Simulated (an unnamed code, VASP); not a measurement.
# CdF2: VASP beside the unnamed code

Wanted: the spread between two codes on one cell, functional and k mesh. The cell is taken from a series of runs on this material, whose earlier steps may have relaxed, scaled, displaced or heated it; both programs get it as it stands.

Program: the unnamed code. Level of theory: plane waves, with VASP 6.6.1 beside it; PBE. Results are calculated unless marked as measured.

## 1. Set-up

The cell holds 3 atoms: 1 Cd and 2 F. Its edges and angles: a = 3.554 Å, b = 3.474 Å, c = 27.600 Å, α = 90.0°, β = 90.0°, γ = 120.8°. Vacuum lies along c.

## 2. VASP: zone-centre phonons, PBE

Second derivatives magnify differences that forces hide, and they need a tight electronic threshold.

Lines of VASP's logs that name or quote its potential files are left out.

INCAR

```
SYSTEM = CdF2
PREC = Accurate
ENCUT = 600
EDIFF = 1E-08
NELM = 120
ISMEAR = 0
SIGMA = 0.01
LREAL = .FALSE.
ALGO = Normal
GGA = PE
NBANDS = 19
LORBIT = 11
LWAVE = .FALSE.
LCHARG = .FALSE.
ISIF = 2
LDIPOL = .TRUE.
IDIPOL = 3
DIPOL = 0.5 0.5 0.362
LVHAR = .TRUE.
IBRION = 8
LASPH = .TRUE.
GGA_COMPAT = .FALSE.
EFERMI = MIDGAP
NELMDL = -8
KPAR = 2
```

POSCAR

```
CdF2
1.0
    3.5537328323      0.0000000000      0.0000000000
   -1.7768664162      2.9852942237      0.0000000000
    0.0000000000      0.0000000000     27.6000000000
Cd F
1 2
Direct
    0.0000000000      0.0000000000      0.3623188406
    0.3351646403      0.6703292806      0.3996090648
    0.6648353597      0.3296707194      0.3250286164
```

KPOINTS

```
Automatic mesh
0
Gamma
9 9 1
0 0 0
```

PAW data sets: Cd and F (PBE family, release 64).

Launch:

```console
$ mpirun -np 2 vasp_std
```

Numbers of over 12 decimals in the logs are rounded to 6 here.

What it wrote:

```text
[banner, memory and clock lines left out]
running    2 mpi-ranks, on    1 nodes
 distrk:  each k-point on    1 cores,    2 groups
 distr:  one band on    1 cores,    1 groups

 POSCAR found type information on POSCAR CdF
 POSCAR found :  2 types and       3 ions
 LDA part: xc-table for (Slater+PW92), standard interpolation
 POSCAR, INCAR and KPOINTS ok, starting setup
 FFT: planning ... GRIDC
 FFT: planning ... GRID_SOFT
 FFT: planning ... GRID
 WAVECAR not read
 entering main loop
       N       E                     dE             d eps       ncg     rms          rms(c)
DAV:   1     0.262086467159E+03    0.26209E+03   -0.10597E+04   982   0.113E+03
DAV:   2     0.179816030793E+02   -0.24410E+03   -0.23348E+03  1375   0.272E+02
DAV:   3    -0.121109415393E+02   -0.30093E+02   -0.30037E+02  1078   0.114E+02
DAV:   4    -0.125316001948E+02   -0.42066E+00   -0.42042E+00  1122   0.154E+01
DAV:   5    -0.125346928724E+02   -0.30927E-02   -0.30923E-02  1114   0.119E+00
DAV:   6    -0.125347294781E+02   -0.36606E-04   -0.36606E-04  1097   0.128E-01
DAV:   7    -0.125347300930E+02   -0.61487E-06   -0.61484E-06  1156   0.138E-02
DAV:   8    -0.125347301057E+02   -0.12707E-07   -0.12639E-07  1133   0.182E-03    0.105E+01
DAV:   9    -0.106615957133E+02    0.18731E+01   -0.72746E+00  1361   0.419E+01    0.766E+00
DAV:  10    -0.106923149220E+02   -0.30719E-01   -0.88163E-01  1007   0.894E+00    0.487E+00
DAV:  11    -0.106753356803E+02    0.16979E-01   -0.27886E-01  1135   0.455E+00    0.102E+00
DAV:  12    -0.106587685716E+02    0.16567E-01   -0.78919E-02  1162   0.289E+00    0.146E-01
DAV:  13    -0.106597453787E+02   -0.97681E-03   -0.51655E-03  1104   0.786E-01    0.164E-01
DAV:  14    -0.106599942825E+02   -0.24890E-03   -0.38679E-04  1167   0.217E-01    0.664E-02
[...]
DAV:  22    -0.106605763664E+02   -0.12246E-05   -0.56202E-08   882   0.128E-03    0.253E-04
DAV:  23    -0.106605773921E+02   -0.10257E-05   -0.51341E-08   946   0.105E-03    0.205E-04
DAV:  24    -0.106605785463E+02   -0.11543E-05   -0.21766E-08   906   0.836E-04    0.151E-04
DAV:  25    -0.106605786973E+02   -0.15094E-06   -0.14286E-09   933   0.369E-04    0.743E-05
DAV:  26    -0.106605788789E+02   -0.18164E-06   -0.12618E-09   892   0.241E-04    0.458E-05
DAV:  27    -0.106605788917E+02   -0.12773E-07    0.58407E-11   960   0.886E-05    0.153E-05
DAV:  28    -0.106605789125E+02   -0.20819E-07    0.48688E-11   801   0.508E-05    0.108E-05
DAV:  29    -0.106605789183E+02   -0.57671E-08    0.13885E-10   905   0.255E-05
   1 F= -.10660579E+02 E0= -.10660579E+02  d E =0.000000E+00
 Linear response reoptimize wavefunctions to high precision
DAV:   1    -0.106605789190E+02   -0.70168E-09    0.13334E-10   828   0.126E-05
DAV:   2    -0.106605789190E+02   -0.34561E-10    0.13510E-10   985   0.229E-06
 Linear response DOF=           6
 Linear response progress:
  Degree of freedom:   1/  6
       N       E                     dE             d eps       ncg     rms          rms(c)
RMM:   1    -0.435590397733E+00   -0.43559E+00   -0.23082E-01  1662   0.322E+00
RMM:   2    -0.432597725958E+00    0.29927E-02   -0.76952E-03  1500   0.561E-01    0.135E-01
RMM:   3    -0.431699387328E+00    0.89834E-03   -0.36763E-04  1476   0.119E-01    0.660E-02
RMM:   4    -0.431009653062E+00    0.68973E-03   -0.12900E-04  1593   0.773E-02    0.173E-02
RMM:   5    -0.430810671284E+00    0.19898E-03   -0.71536E-06  1631   0.217E-02    0.482E-03
RMM:   6    -0.430813533659E+00   -0.28624E-05   -0.63849E-07  1667   0.547E-03    0.753E-04
RMM:   7    -0.430814926121E+00   -0.13925E-05   -0.36940E-08  1691   0.135E-03    0.288E-04
RMM:   8    -0.430813721473E+00    0.12046E-05   -0.48353E-09  1732   0.333E-04    0.465E-05
RMM:   9    -0.430812992390E+00    0.72908E-06   -0.28330E-09  1641   0.156E-04    0.129E-05
RMM:  10    -0.430813013902E+00   -0.21512E-07   -0.23063E-09  1713   0.581E-05    0.336E-06
RMM:  11    -0.430813026698E+00   -0.12796E-07   -0.20017E-09  1696   0.468E-05    0.885E-07
RMM:  12    -0.430813030984E+00   -0.42865E-08   -0.15102E-09  1434   0.426E-05    0.113E-06
 first order change of Fermi-energy  -0.84211E-04
 force on displaced ion       1 direction 1 :  -7.531   0.000   0.000
 Linear response progress:
  Degree of freedom:   2/  6
       N       E                     dE             d eps       ncg     rms          rms(c)
RMM:   1    -0.435121900175E+00   -0.43512E+00   -0.23019E-01  1685   0.322E+00
RMM:   2    -0.432015780657E+00    0.31061E-02   -0.79538E-03  1500   0.567E-01    0.137E-01
RMM:   3    -0.431134399334E+00    0.88138E-03   -0.37914E-04  1484   0.120E-01    0.665E-02
RMM:   4    -0.430464989333E+00    0.66941E-03   -0.13290E-04  1612   0.779E-02    0.173E-02
RMM:   5    -0.430273398960E+00    0.19159E-03   -0.69794E-06  1677   0.213E-02    0.491E-03
RMM:   6    -0.430273424515E+00   -0.25555E-07   -0.47873E-07  1692   0.482E-03    0.977E-04
RMM:   7    -0.430275246304E+00   -0.18218E-05   -0.50348E-08  1713   0.156E-03    0.574E-04
RMM:   8    -0.430274454137E+00    0.79217E-06   -0.16847E-08  1761   0.800E-04    0.700E-05
RMM:   9    -0.430273737459E+00    0.71668E-06   -0.37978E-09  1735   0.158E-04    0.201E-05
RMM:  10    -0.430273476364E+00    0.26110E-06   -0.31719E-09  1754   0.897E-05    0.735E-06
RMM:  11    -0.430273524059E+00   -0.47696E-07   -0.33352E-09  1783   0.809E-05    0.450E-06
[...]
RMM:  10    -0.448810188412E+00   -0.16316E-04   -0.38431E-06  1824   0.659E-03    0.937E-04
RMM:  11    -0.448806866046E+00    0.33224E-05   -0.10274E-06  1811   0.339E-03    0.321E-04
RMM:  12    -0.448804531395E+00    0.23347E-05   -0.15943E-07  1834   0.130E-03    0.257E-04
RMM:  13    -0.448794346869E+00    0.10185E-04   -0.17305E-07  1866   0.135E-03    0.905E-05
RMM:  14    -0.448791332619E+00    0.30142E-05    0.13277E-08  1816   0.413E-04    0.945E-05
RMM:  15    -0.448787784829E+00    0.35478E-05    0.29830E-08  1841   0.443E-04    0.258E-05
RMM:  16    -0.448786606761E+00    0.11781E-05    0.10294E-08  1830   0.265E-04    0.912E-06
RMM:  17    -0.448786249808E+00    0.35695E-06   -0.38855E-08  1819   0.173E-04    0.787E-06
RMM:  18    -0.448786189326E+00    0.60482E-07   -0.25781E-08  1822   0.142E-04    0.173E-06
RMM:  19    -0.448786200974E+00   -0.11649E-07   -0.45585E-09  1684   0.999E-05    0.107E-06
RMM:  20    -0.448786215346E+00   -0.14371E-07   -0.73549E-08  1692   0.103E-04    0.722E-07
RMM:  21    -0.448786235765E+00   -0.20419E-07   -0.45751E-08  1634   0.948E-05    0.515E-07
RMM:  22    -0.448786269735E+00   -0.33970E-07   -0.88960E-08  1639   0.952E-05    0.248E-07
RMM:  23    -0.448786293837E+00   -0.24102E-07   -0.53035E-08  1622   0.941E-05    0.206E-07
RMM:  24    -0.448786302250E+00   -0.84137E-08   -0.81028E-08  1476   0.935E-05    0.122E-07
 first order change of Fermi-energy   0.12314E+00
 force on displaced ion       1 direction 3 :   0.000  -0.588  -2.912
 Linear response progress:
  Degree of freedom:   4/  6
       N       E                     dE             d eps       ncg     rms          rms(c)
RMM:   1    -0.530008089825E+00   -0.53001E+00    0.71062E-01  3197   0.479E+00
RMM:   2    -0.527700373499E+00    0.23077E-02   -0.73776E-03  2410   0.680E-01    0.151E-01
RMM:   3    -0.528858309999E+00   -0.11579E-02   -0.38492E-04  2167   0.142E-01    0.866E-02
RMM:   4    -0.530302608989E+00   -0.14443E-02   -0.20575E-04  2307   0.991E-02    0.118E-02
RMM:   5    -0.530288633985E+00    0.13975E-04   -0.91874E-06  2601   0.170E-02    0.406E-03
RMM:   6    -0.530231817404E+00    0.56817E-04   -0.65099E-07  2542   0.559E-03    0.674E-04
RMM:   7    -0.530243056620E+00   -0.11239E-04   -0.54449E-08  2697   0.138E-03    0.335E-04
RMM:   8    -0.530245796836E+00   -0.27402E-05   -0.13704E-08  2702   0.712E-04    0.593E-05
RMM:   9    -0.530245829797E+00   -0.32961E-07   -0.30032E-09  2811   0.135E-04    0.227E-05
RMM:  10    -0.530245851154E+00   -0.21357E-07    0.39081E-09  2794   0.898E-05    0.370E-06
RMM:  11    -0.530245842388E+00    0.87658E-08    0.81398E-09  2765   0.630E-05    0.228E-06
 first order change of Fermi-energy   0.11768E-03
 force on displaced ion       2 direction 1 :  -3.835  -0.001   0.000
 Linear response progress:
  Degree of freedom:   5/  6
       N       E                     dE             d eps       ncg     rms          rms(c)
RMM:   1    -0.529815022083E+00   -0.52982E+00    0.70684E-01  1959   0.479E+00
RMM:   2    -0.527182533249E+00    0.26325E-02   -0.78079E-03  1467   0.693E-01    0.155E-01
RMM:   3    -0.528353827357E+00   -0.11713E-02   -0.39879E-04  1326   0.143E-01    0.884E-02
RMM:   4    -0.529794611522E+00   -0.14408E-02   -0.19581E-04  1432   0.975E-02    0.117E-02
RMM:   5    -0.529793161111E+00    0.14504E-05   -0.84306E-06  1637   0.167E-02    0.454E-03
RMM:   6    -0.529736630006E+00    0.56531E-04   -0.71073E-07  1599   0.596E-03    0.732E-04
RMM:   7    -0.529742330450E+00   -0.57004E-05   -0.38209E-08  1720   0.126E-03    0.366E-04
RMM:   8    -0.529747113261E+00   -0.47828E-05   -0.10697E-08  1582   0.686E-04    0.811E-05
RMM:   9    -0.529747522957E+00   -0.40970E-06   -0.85475E-09  1718   0.232E-04    0.268E-05
RMM:  10    -0.529747552784E+00   -0.29827E-07   -0.85933E-09  1763   0.953E-05    0.115E-05
RMM:  11    -0.529747544201E+00    0.85828E-08   -0.90143E-09  1773   0.883E-05    0.622E-06
 first order change of Fermi-energy  -0.44532E+00
 force on displaced ion       2 direction 2 :   0.000  -4.187  -0.253
 Linear response progress:
  Degree of freedom:   6/  6
       N       E                     dE             d eps       ncg     rms          rms(c)
RMM:   1    -0.573820554016E+00   -0.57382E+00    0.50450E-01  2116   0.476E+00
RMM:   2    -0.551017060915E+00    0.22803E-01   -0.10599E-02  1707   0.783E-01    0.199E-01
RMM:   3    -0.551674633099E+00   -0.65757E-03   -0.13211E-03  1669   0.215E-01    0.103E-01
RMM:   4    -0.552120265368E+00   -0.44563E-03   -0.18381E-04  1704   0.907E-02    0.450E-02
RMM:   5    -0.552539036191E+00   -0.41877E-03   -0.63509E-05  1730   0.452E-02    0.959E-03
RMM:   6    -0.552576912245E+00   -0.37876E-04   -0.44216E-06  1670   0.129E-02    0.395E-03
RMM:   7    -0.552580270491E+00   -0.33582E-05   -0.36725E-07  1733   0.492E-03    0.185E-03
RMM:   8    -0.552571547886E+00    0.87226E-05   -0.39188E-07  1777   0.371E-03    0.962E-04
RMM:   9    -0.552594215588E+00   -0.22668E-04   -0.19460E-06  1821   0.542E-03    0.607E-04
RMM:  10    -0.552593315977E+00    0.89961E-06    0.22920E-08  1816   0.155E-03    0.300E-04
RMM:  11    -0.552590729728E+00    0.25862E-05   -0.32663E-07  1861   0.176E-03    0.149E-04
RMM:  12    -0.552588832669E+00    0.18971E-05   -0.27423E-08  1840   0.574E-04    0.120E-04
RMM:  13    -0.552584750301E+00    0.40824E-05   -0.93919E-08  1869   0.624E-04    0.464E-05
RMM:  14    -0.552583044446E+00    0.17059E-05   -0.11071E-07  1855   0.252E-04    0.307E-05
RMM:  15    -0.552580967318E+00    0.20771E-05   -0.36104E-07  1868   0.313E-04    0.151E-05
RMM:  16    -0.552580376149E+00    0.59117E-06   -0.38256E-07  1852   0.177E-04    0.955E-06
RMM:  17    -0.552579868734E+00    0.50741E-06   -0.17774E-07  1870   0.186E-04    0.499E-06
RMM:  18    -0.552579849299E+00    0.19435E-07   -0.16423E-07  1860   0.133E-04    0.253E-06
RMM:  19    -0.552579895837E+00   -0.46537E-07   -0.61714E-08  1842   0.119E-04    0.148E-06
RMM:  20    -0.552579948792E+00   -0.52955E-07   -0.45245E-08  1708   0.100E-04    0.816E-07
RMM:  21    -0.552580008512E+00   -0.59721E-07   -0.39300E-08  1719   0.977E-05    0.425E-07
RMM:  22    -0.552580037254E+00   -0.28742E-07   -0.28028E-08  1714   0.934E-05    0.273E-07
RMM:  23    -0.552580051010E+00   -0.13756E-07   -0.19569E-08  1674   0.921E-05    0.176E-07
RMM:  24    -0.552580056364E+00   -0.53531E-08   -0.15390E-08  1588   0.918E-05    0.222E-07
 first order change of Fermi-energy  -0.21515E+01
 force on displaced ion       2 direction 3 :   0.000  -0.309  -8.103
 Linear response finished
```

OUTCAR, selected parts (step 2):

```text
ion  position               nearest neighbor table
   1  0.000  0.000  0.362-   3 2.25   2 2.25   3 2.28   2 2.28   3 2.28   2 2.28
   2  0.335  0.670  0.400-   1 2.25   1 2.28   1 2.28
   3  0.665  0.330  0.325-   1 2.25   1 2.28   1 2.28

  LATTYP: Found a base centered orthorhombic cell.
 ALAT       =     3.5537328323
 B/A-ratio  =     1.6800892833
 C/A-ratio  =     7.7664814161

 Subroutine GETGRP returns: Found  4 space group operations
 (whereof  2 operations were pure point group operations)

The static configuration has the point symmetry C_1h.
 The point group associated with its full space group is C_2h.

 Found     25 irreducible k-points:

   k-points           NKPTS =     25   k-points in BZ     NKDIM =     25   number of bands    NBANDS=     19

   dimension x,y,z NGX =    28 NGY =   28 NGZ =  224
   dimension x,y,z NGXF=    56 NGYF=   56 NGZF=  448

   ENCUT  =  600.0 eV  44.10 Ry    6.64 a.u.   7.10  6.94 55.12*2*pi/ulx,y,z

   NELECT =      26.0000    total number of electrons

 k-points in reciprocal lattice and weights: Automatic mesh
   0.00000000  0.00000000  0.00000000       0.012
   0.11111111  0.00000000  0.00000000       0.049
   0.22222222  0.00000000  0.00000000       0.049
   0.33333333  0.00000000  0.00000000       0.049
   0.44444444  0.00000000  0.00000000       0.049
   0.00000000  0.11111111  0.00000000       0.025
   0.11111111  0.11111111  0.00000000       0.049
   0.22222222  0.11111111  0.00000000       0.049
   0.33333333  0.11111111  0.00000000       0.049
[...]
0.00000000  0.44444444  0.00000000       0.025
   0.11111111  0.44444444  0.00000000       0.025

 dipolmoment           0.000000      0.000000     -0.000001 electrons x Angstroem

 average (electrostatic) potential at core
       1 -45.6745       2 -84.2957       3 -84.2957

  Total        0.5439009      1.1085400      0.0265470     -0.0000000      0.0198432     -0.0000000
  in kB        2.9761129      6.0657006      0.1452594     -0.0000000      0.1085780     -0.0000000
  external PRESSURE =       3.0623576 kB  Pullay stress =       0.0000000 kB

  energy-cutoff  :      600.00
  volume of cell :      292.81
      direct lattice vectors                 reciprocal lattice vectors
     3.553732832  0.000000000  0.000000000     0.281394254  0.167487679  0.000000000
    -1.776866416  2.985294224  0.000000000     0.000000000  0.334975358  0.000000000
     0.000000000  0.000000000 27.600000000     0.000000000  0.000000000  0.036231884

 POSITION                                       TOTAL-FORCE (eV/Angst)
 -----------------------------------------------------------------------------------
      0.00000      0.00000     10.00000         0.000000      0.000000      0.000000
     -0.00000      2.00113     11.02921        -0.000000      0.010107      0.071257
      1.77687      0.98416      8.97079         0.000000     -0.010107     -0.071257
 -----------------------------------------------------------------------------------
    total drift:                               -0.000000      0.000047     -0.000034

 Eigenvectors and eigenvalues of the dynamical matrix
 ----------------------------------------------------

   1 f  =   11.901785 THz    74.781118 2PiTHz  397.000799 cm-1    49.221804 meV
             X         Y         Z           dx          dy          dz
      0.000000  0.000000 10.000000     0.000000   -0.046531   -0.300375
     -0.000000  2.001130 11.029210    -0.000000    0.056407    0.671285
      1.776866  0.984164  8.970790    -0.000000    0.056407    0.671285

   2 f  =    9.001743 THz    56.559618 2PiTHz  300.265820 cm-1    37.228200 meV
             X         Y         Z           dx          dy          dz
      0.000000  0.000000 10.000000     0.000000    0.000000    0.000000
     -0.000000  2.001130 11.029210    -0.000000    0.055554    0.704921
      1.776866  0.984164  8.970790     0.000000   -0.055554   -0.704921

   3 f  =    8.405371 THz    52.812504 2PiTHz  280.373001 cm-1    34.761806 meV
             X         Y         Z           dx          dy          dz
      0.000000  0.000000 10.000000    -0.000000    0.499956   -0.016894
     -0.000000  2.001130 11.029210     0.000000   -0.608845    0.064708
      1.776866  0.984164  8.970790     0.000000   -0.608845    0.064708

   4 f  =    8.070419 THz    50.707941 2PiTHz  269.200215 cm-1    33.376558 meV
             X         Y         Z           dx          dy          dz
      0.000000  0.000000 10.000000    -0.501392   -0.000000    0.000000
     -0.000000  2.001130 11.029210     0.611803    0.000000   -0.000000
      1.776866  0.984164  8.970790     0.611803    0.000000   -0.000000

   5 f  =    7.368295 THz    46.296361 2PiTHz  245.779855 cm-1    30.472805 meV
             X         Y         Z           dx          dy          dz
      0.000000  0.000000 10.000000    -0.000000    0.000000   -0.000000
     -0.000000  2.001130 11.029210    -0.000000    0.704921   -0.055554
      1.776866  0.984164  8.970790     0.000000   -0.704921    0.055554

   6 f  =    7.064749 THz    44.389125 2PiTHz  235.654651 cm-1    29.217440 meV
             X         Y         Z           dx          dy          dz
      0.000000  0.000000 10.000000     0.000000   -0.000000    0.000000
     -0.000000  2.001130 11.029210     0.707107    0.000000   -0.000000
      1.776866  0.984164  8.970790    -0.707107   -0.000000    0.000000

   7 f/i=    0.004456 THz     0.027997 2PiTHz    0.148631 cm-1     0.018428 meV
             X         Y         Z           dx          dy          dz
      0.000000  0.000000 10.000000    -0.000000   -0.864776   -0.000678
     -0.000000  2.001130 11.029210    -0.000000   -0.355079   -0.000286
      1.776866  0.984164  8.970790    -0.000000   -0.355079   -0.000286

   8 f/i=    0.011411 THz     0.071695 2PiTHz    0.380616 cm-1     0.047190 meV
             X         Y         Z           dx          dy          dz
      0.000000  0.000000 10.000000     0.865220   -0.000000   -0.000000
     -0.000000  2.001130 11.029210     0.354537   -0.000000   -0.000000
      1.776866  0.984164  8.970790     0.354537   -0.000000   -0.000000

   9 f/i=    2.666922 THz    16.756764 2PiTHz   88.958938 cm-1    11.029498 meV
             X         Y         Z           dx          dy          dz
      0.000000  0.000000 10.000000    -0.000000    0.006413   -0.953671
     -0.000000  2.001130 11.029210     0.000000   -0.006729   -0.212579
      1.776866  0.984164  8.970790     0.000000   -0.006729   -0.212579

 ELASTIC MODULI CONTR FROM IONIC RELAXATION (kBar)
 Direction    XX          YY          ZZ          XY          YZ          ZX
 --------------------------------------------------------------------------------
 XX        -123.6214   -114.1547   -106.1036      0.0000     15.1884     -0.0000
 YY        -114.1547   -140.2987   -109.1685      0.0000    -29.3462      0.0000
 ZZ        -106.1036   -109.1685    -94.6575      0.0000     -0.8759      0.0000
 XY           0.0000      0.0000      0.0000     -8.7402      0.0000     18.6196
 YZ          15.1884    -29.3462     -0.8759      0.0000    -55.7874      0.0000
 ZX          -0.0000      0.0000      0.0000     18.6196      0.0000    -39.6662
 --------------------------------------------------------------------------------

 vacuum level on the upper side and lower side of the slab         1.000         1.000
```

The gap is read on the k-mesh alone, so it is an upper bound where the band edges lie off the mesh. Energies printed during the response cycles are not total energies of the cell.

## A fault in the set-up: the dipole correction in a response run

The input of VASP's phonon run in step 2 combines linear response (IBRION = 8) with the dipole correction (LDIPOL). VASP doesn't warn of that, but in this version the combination can spoil the modes that move atoms along the normal. The modes show it: a free slab can be moved in any direction at no cost, so three of them must be zero, yet only two lie within 10 cm⁻¹ of zero.

The rerun leaves the dipole correction out. Changes to INCAR:

```diff
-LDIPOL = .TRUE.
-IDIPOL = 3
-DIPOL = 0.5 0.5 0.362
-LVHAR = .TRUE.
-KPAR = 2
+KPAR = 4
```

KPAR shares the k points among the ranks. Before and after:

| run | LDIPOL |
| --- | --- |
| first run | on |
| rerun | off |
| finite displacements | on |

The modes in cm⁻¹, with imaginary ones negative and each column sorted, so that a row need not be the same vibration throughout:

| no. | first run | rerun | finite displacements |
| --- | --- | --- | --- |
| 1 | -89.0 | -0.4 | -0.2 |
| 2 | -0.4 | -0.2 | -0.1 |
| 3 | -0.1 | -0.1 | 0.0 |
| 4 | 235.7 | 235.6 | 235.5 |
| 5 | 245.8 | 245.8 | 245.0 |
| 6 | 269.2 | 269.2 | 269.2 |
| 7 | 280.4 | 277.7 | 277.9 |
| 8 | 300.3 | 299.2 | 298.8 |
| 9 | 397.0 | 318.2 | 322.6 |

Finite displacements (IBRION = 6) are an independent check, and do work with the dipole correction. Row by row, the rerun and that check differ by at most 4.5 cm⁻¹. Differences are taken before rounding. The first run was on 2 MPI ranks of Intel Xeon Platinum 8375C at 2.90GHz (Ice Lake), shared host. The new runs used another build of VASP 6.6.1, on 4 MPI ranks of AMD EPYC (Zen 3) in a virtual machine, shared host.

Row by row, the first run and the rerun differ most at no. 1 (-89.0 against -0.4 cm⁻¹) and no. 9 (397.0 against 318.2 cm⁻¹). These values supersede the first ones. Other numbers and conclusions above still rest on the first settings, and may be off too.

[end of part 1 of 2]

[Lines on the potential files, build, host, timing and source positions are cut from VASP's logs without a mark.]

[Logs are printed without paths, hosts, clocks, repeated set-up lines and the standing remarks that a program may print on its own settings, such as how far it seeks lower states.]

[Hosts, paths, dates, database ids (printed as entryN), source tags and the programs' standing remarks are cut or masked in the printed files.]

[VASP runs that did not converge can be left out without a line of their own.]
